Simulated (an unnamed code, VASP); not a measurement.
# SnTe2: VASP beside the unnamed code, part 2 of 2

One calculation is typed for both programs; each brings its own data sets. How far apart do they land? The cell is taken from a series of runs on this material, whose earlier steps may have relaxed, scaled, displaced or heated it; both programs get it as it stands.

VASP 6.6.1 and the unnamed code.

So far: Starting point; VASP: zone-centre phonons, PBEsol.

## Step 3: unnamed code: zone-centre phonons, PBEsol

Level of this step: the unnamed code beside VASP: Kohn-Sham DFT, plane waves, PBEsol (unnamed code).

The unnamed code runs on its PAW soft_1 files.

The same cell, functional, mesh and smearing now go to the unnamed code, which takes its cutoff from its data sets.

input.yaml reads:

```yaml
crystal:
  lattice:
    - [3.7108259087, 0.0, 0.0]
    - [-1.8554129543, 3.213669506, 0.0]
    - [0.0, 0.0, 32.5758524092]
  atoms:
    - { symbol: Sn, position: [0.3333333333, 0.6666666667, 0.3069758506] }
    - { symbol: Te, position: [0.6666666667, 0.3333333333, 0.372462689] }
    - { symbol: Te, position: [0.6666666667, 0.3333333333, 0.2414890122] }
  periodic: [true, true, false]
kpoints:
  mp_grid: { grid: [18, 18, 1] }
hamiltonian:
  xc: pbesol
  pseudopotentials: { kind: paw, paw: { folder: soft_1 }, xc_functional: pbe }
scf:
  occupations: { method: methfessel_paxton, width: 0.2 }
output:
  eigenvalues: true
phonons:
  method: dfpt
```

Run with:

```console
$ dft run input.yaml --threads 4 --pin off --max-ram 16384MiB --backend cpu --events-out ev --progress --plain --runs-dir out
```

Numbers of over 12 decimals in the logs are rounded to 6 here.

Output:

```text
Warning: crystal.symmetry: narrowed to the stabiliser of the run's FFT grids — unitary ops 12 → 6. A phonons.method: dfpt run fills in the rows of the dynamical matrix that it does not solve by its symmetry operations, which is exact only for operations that map its FFT grids onto themselves: filled in by any other, the frequencies could depend on the order in which like atoms are typed, or, by more than the grids' own error, on where the crystal sits among the grids' points. Excluded: 6 operations. The run can therefore solve more perturbations, solve them on more k-points, or both, and cost more. [rest of the remark cut]
Engine: dft, aarch64-unknown-linux-gnu
Pseudopotentials: kind: paw
Pseudopotential: Sn, paw, valence charge 14, recommended cutoff 420 eV (normal), soft_1/Sn.paw
Pseudopotential: Te, paw, valence charge 16, recommended cutoff 420 eV (normal), soft_1/Te.paw
Functional definition: PBEsol
  exchange = pbesol_x
  correlation = pbesol_c
Crystal: 3 atoms, lattice volume = 388.479 Å³
Basis set: ecut = 420 eV, 7633 PW (Γ), exchange–correlation on 50×50×450 points (8 copies of the dense FFT grid, shifted against one another)
Bands: 28, of which v1, the nominal top of the filled ones, is band 23 counted from 1 (22 counted from 0)
Symmetry: 12 space group operations
k-points: 91 of 324 (irreducible under 2 space group operations, time reversal used)
Non-local potential: Sn, projectors of the file, l = 0: 2, l = 1: 2, l = 2: 2, l = 3: 1
Non-local potential: Te, projectors of the file, l = 0: 2, l = 1: 2, l = 2: 2, l = 3: 1
PAW form: soft (Blöchl's): semilocal exchange-correlation on the pseudo side does not see the compensation charge
PAW frozen core: Sn, regenerated for the run's functional, and the local potential with it (the file was generated under x = pbe(κ = 0.804, μ = 0.219515), c = pbe(β = 0.066725))
PAW frozen core: Te, regenerated for the run's functional, and the local potential with it (the file was generated under x = pbe(κ = 0.804, μ = 0.219515), c = pbe(β = 0.066725))
PAW one-centre angular grid: Sn, 590 points (default); XC on 64 Gauss nodes
PAW one-centre angular grid: Te, 590 points (default); XC on 64 Gauss nodes
Initial density: superposition of atomic densities (neutral atoms: chi_scale 0, normalization atom)
Initial wavefunctions: pseudopotential atomic-orbital guess
Functional: x = pbesol(κ = 0.804, μ = 0.123457), c = pbesol(β = 0.046)
iter 1 solved again at ethr=5.02e-4 eV; its pass at ethr=3.10e-3 eV (dr2=2.31e-1 eV) is discarded
SCF iter   1: F=—  HF=-19752.744063 eV  |F-HF|=—  |Δ(HF+E_count)|=         —  Δρ=6.20e-3  dr2=2.47e-1  ethr=5.02e-4  ⟨swp⟩=1.9  Hψ=22348  notcnv=0
preconditioner: auto → LDOS  [metal: Δε(μ)=0.043 eV  Ē_g=8.285 eV  σ=0.200 eV  W_gap=0.18  n_scr=18 (ndim 8)  ℏωp=7.5 eV  f_vac=0.736  D(μ)=1.73/eV (n_scr^D=8)  β→1.0]
SCF iter   2: F=—  HF=-19752.688538 eV  |F-HF|=—  |Δ(HF+E_count)|=   5.55e-2  S|Δr|=    0.00e0  Δρ=3.12e-3  dr2=7.33e-2  ethr=5.02e-4  ⟨swp⟩=4.2  Hψ=7417  notcnv=0  defer=19
SCF iter   3: F=—  HF=-19752.675882 eV  |F-HF|=—  |Δ(HF+E_count)|=   1.27e-2  S|Δr|=    0.00e0  Δρ=1.25e-3  dr2=1.49e-2  ethr=1.59e-4  ⟨swp⟩=2.6  Hψ=5275  notcnv=0  defer=20
SCF iter   4: F=—  HF=-19752.672588 eV  |F-HF|=—  |Δ(HF+E_count)|=   3.29e-3  S|Δr|=    0.00e0  Δρ=3.29e-4  dr2=6.74e-4  ethr=3.24e-5  ⟨swp⟩=3.8  Hψ=5772  notcnv=0  defer=20
SCF iter   5: F=—  HF=-19752.672349 eV  |F-HF|=—  |Δ(HF+E_count)|=   2.39e-4  S|Δr|=    0.00e0  Δρ=6.99e-5  dr2=5.17e-5  ethr=1.46e-6  ⟨swp⟩=3.3  Hψ=6072  notcnv=0  defer=20
SCF iter   6: F=—  HF=-19752.672348 eV  |F-HF|=—  |Δ(HF+E_count)|=   1.70e-6  S|Δr|=    0.00e0  Δρ=1.14e-5  dr2=8.87e-7  ethr=1.12e-7  ⟨swp⟩=3.9  Hψ=5223  notcnv=0  defer=20
SCF iter   7: F=—  HF=-19752.672340 eV  |F-HF|=—  |Δ(HF+E_count)|=   7.64e-6  S|Δr|=    0.00e0  Δρ=1.66e-6  dr2=1.51e-8  ethr=1.93e-9  ⟨swp⟩=3.8  Hψ=5993  notcnv=0  defer=20
SCF iter   8: F=—  HF=-19752.672340 eV  |F-HF|=—  |Δ(HF+E_count)|=   2.96e-8  S|Δr|=    0.00e0  Δρ=4.56e-7  dr2=1.61e-9  ethr=3.29e-11  ⟨swp⟩=3.8  Hψ=6306  notcnv=0  defer=19
SCF iter   9: F=—  HF=-19752.672340 eV  |F-HF|=—  |Δ(HF+E_count)|=   2.34e-9  S|Δr|=    0.00e0  Δρ=1.12e-7  dr2=1.11e-10  ethr=3.51e-12  ⟨swp⟩=2.7  Hψ=4939  notcnv=0  defer=19
SCF iter  10: F=-19752.672340 eV  HF=-19752.672340 eV  |F-HF|=6.91e-11  |Δ(HF+E_count)|=  9.24e-10  S|Δr|=    0.00e0  Δρ=2.45e-8  dr2=4.53e-12  ethr=1.00e-12  ⟨swp⟩=17.7  Hψ=20463  notcnv=0
SCF 1 converged in 10 iterations: F = -19752.672340 eV  dr2 = 4.53e-12
  greatest PAW one-centre occupation: 0.998 electrons in one spin orbital (limit 2), on the Te atom at site 1 (counted from 0), in its partial waves of l = 2
DFPT response loops at Γ: preconditioner auto → none (partly filled bands, converged f_vac=0.740); β = 0.50; Broyden in place of MSR1
SCF converged after 10 iterations
Stability not checked: this state was not tested for a lower state beside it, because cold or Methfessel-Paxton smearing, or corrected tetrahedra, fill the levels in a way that the test cannot read (fill_not_monotonic; see scf.lower_state_search)
Free energy (F): -19752.672340 eV
Harris-Foulkes:  -19752.672340 eV  (|F-HF|=6.91e-11)
Internal energy: -19752.675221 eV  (E = F + TS)
E sigma→0 (E₀):  -19752.673060 eV
Entropy (-TS):   0.002881 eV (0.960 meV/atom)
Fermi energy:    -4.900852 eV
--- Per-component energies (eV) ---
  E_band       = -1248.611206
  E_kinetic    = 512.306572
  E_local      = -100691.605273  (includes V_loc(G=0)·N_el)
  E_nonlocal   = 282.071814
  E_hartree    = 50021.826628
  E_xc         = -367.933331
  E_vxc        = -284.226961  (∫ρ·V_xc dr)
  E_paw        = -13480.057181  (= ΣΔE_a)
  E_vpaw       = -1110.811323  (= ΣTr[D̂ρ^β])
  E_aug_tail   = 0.000455  (compensation charges beyond the density's cutoff)
  E_ewald      = 43969.680634
  E_core_change = 1.034462  (= ΣΔE_core)
  E_smearing   = 0.002881  (= −TS)
  E_closure    = -0.000000  (closes the sum)
  Σ components = -19752.672340   (vs F -19752.672340, Δ=0.00e0)
--- Band table (eV; the first three rows and the last of 91) ---
  k-point 0: bands = [... 19 lower, -4.3301, -4.1161, -4.1161, -3.6220, -3.6220, -0.8817 (-0.8821°), -0.5328, -0.5328, ... 1 higher]
  k-point 1: bands = [... 19 lower, -4.7849, -4.2114, -3.9397, -3.9290, -3.6772, -0.8080 (-0.8080°), -0.7681 (-0.7687°), -0.4790, ... 1 higher]
  k-point 2: bands = [... 19 lower, -5.5700, -4.6746, -4.4594, -3.8288, -3.8203, -1.3621 (-1.3621°), -0.5542 (-0.5551°), -0.3739, ... 1 higher]
  k-point 90: bands = [... 19 lower, -8.4994, -8.1132, -6.7691, -5.9663, -5.2318, -3.3026, -1.0928, -0.9844, ... 1 higher]
  ° read free of the cell's end (the report's vacuum.weakly_bound_levels)
--- Phonons (Γ-DFPT): 6 representative perturbations + reference, on 91 of 324 k-points (Σ response iterations 24) ---
  ASR residual: 6.010e-5 → 0.000e0 eV/Å²; symmetrization residual: 3.127e-5 eV/Å²
  The last average, over the group as it would stand without the narrowing to the FFT grids, took up to 4.103e-6 eV/Å² of the zone centre's force constants
  ASR residual per site (eV/Å²): 6.01e-5 3.76e-5 3.84e-5
  Γ frequencies (cm⁻¹): 0.00 0.00 0.00 60.11 60.11 92.36 92.36 105.77 121.18
  non-analytic LO–TO correction: not included (Born effective charges unavailable; polar crystals: no LO–TO splitting at Γ)
```

Wall time 3.8 min (4 threads of Arm Neoverse V1, shared host); peak memory 3 GiB.

Reading the cycles: dr2 is the Hartree energy of the density residual (eV), the measure of convergence; HF is the Harris–Foulkes estimate of the energy, which meets the free energy F at convergence.

## Step 4: Side by side

Known differences besides the potentials themselves: the unnamed code cuts the interaction across the vacuum, VASP repeats the sheet with a dipole correction (LDIPOL); the data sets hold 46 valence electrons in the unnamed code (on its PAW soft_1 files) and 26 in VASP; the cutoff is 420 eV in the unnamed code and 500 eV in VASP; the unnamed code makes its cores anew for this functional, VASP keeps those of its PBE data sets. Total energies have different zeros and are not compared.

The two programs side by side:

| quantity | unnamed code | VASP | difference |
| --- | --- | --- | --- |
| frequency 1 of the sorted lists (cm⁻¹) | 0.0 | -54.2 | +54.2 |

That frequency is where the two lists differ most. Here are all the zone-centre modes by rising frequency (cm⁻¹; imaginary ones negative). Three are rigid translations and should lie at zero:

| program | modes |
| --- | --- |
| unnamed code | 0.0, 0.0, 0.0, 60.1, 60.1, 92.4, 92.4, 105.8, 121.2 |
| VASP | -54.2, -0.1, -0.1, 60.3, 60.3, 92.4, 92.4, 106.2, 110.3 |

Not compared: the zone-centre modes one by one (VASP has an acoustic mode far from zero). Where the cell holds vacuum, a pressure given here is an average over it and none of the material.

## Step 5: What came out

```yaml
difference_in_frequency_1_of_the_sorted_lists_zone_centre_phonons_pbesol: 54 cm⁻¹
```

What this shows: The difference in frequency 1 of the sorted lists is 54 cm⁻¹ (zone-centre phonons, PBEsol). The data sets hold unlike numbers of valence electrons (46 in the unnamed code and 26 in VASP), so part of the differences may come from the potentials. What causes the difference of the zone-centre phonons, PBEsol pair stays open here. Such differences can come from data sets, numerical settings and the points named under the comparisons, not from the functional's error against experiment.

## Correction: the dipole correction in a response run

The input and log of the run discussed here aren't shown above.

The input of VASP's phonon run of SnTe2 at PBEsol combines linear response (IBRION = 8) with the dipole correction (LDIPOL). VASP doesn't warn of that, but in this version the combination can spoil the modes that move atoms along the normal. The modes show it: a free slab can be moved in any direction at no cost, so three of them must be zero, yet only two lie within 10 cm⁻¹ of zero.

The rerun leaves the dipole correction out. Changes to INCAR:

```diff
-LDIPOL = .TRUE.
-IDIPOL = 3
-DIPOL = 0.5 0.5 0.307
-LVHAR = .TRUE.
-KPAR = 2
+KPAR = 16
```

KPAR shares the k points among the ranks. The runs side by side:

| run | LDIPOL |
| --- | --- |
| first run | on |
| rerun | off |
| finite displacements | on |

The modes in cm⁻¹, with imaginary ones negative and each column sorted, so that a row need not be the same vibration throughout:

| no. | first run | rerun | finite displacements | unnamed code, unchanged |
| --- | --- | --- | --- | --- |
| 1 | -54.2 | -0.1 | 0.0 | 0.0 |
| 2 | -0.1 | -0.1 | 0.0 | 0.0 |
| 3 | -0.1 | -0.1 | 0.0 | 0.0 |
| 4 | 60.3 | 60.3 | 60.2 | 60.1 |
| 5 | 60.3 | 60.3 | 60.2 | 60.1 |
| 6 | 92.4 | 92.4 | 92.6 | 92.4 |
| 7 | 92.4 | 92.4 | 92.6 | 92.4 |
| 8 | 106.2 | 106.1 | 106.1 | 105.8 |
| 9 | 110.3 | 121.9 | 122.0 | 121.2 |

Finite displacements (IBRION = 6) are an independent check, and do work with the dipole correction. Row by row, the rerun and that check differ by at most 0.3 cm⁻¹. The first run was on 2 MPI ranks of AMD EPYC 7R43 (Zen 3), shared host. The new runs used another build of VASP 6.6.1, on 16 MPI ranks of AMD EPYC (Zen 4) in a virtual machine, shared host.

Row by row, the first run and the rerun differ most at no. 1 (-54.2 against -0.1 cm⁻¹) and no. 9 (110.3 against 121.9 cm⁻¹). Row by row, the rerun and the unnamed code differ by at most 0.8 cm⁻¹. These values supersede the first ones. Other numbers and conclusions above still rest on the first settings, and may be off too.

[Lines on the potential files, build, host, timing and source positions are cut from VASP's logs without a mark.]

[Logs are printed without paths, hosts, clocks, repeated set-up lines and the standing remarks that a program may print on its own settings, such as how far it seeks lower states.]

[Hosts, paths, dates, database ids (printed as entryN), source tags and the programs' standing remarks are cut or masked in the printed files.]

[VASP runs that did not converge can be left out without a line of their own.]
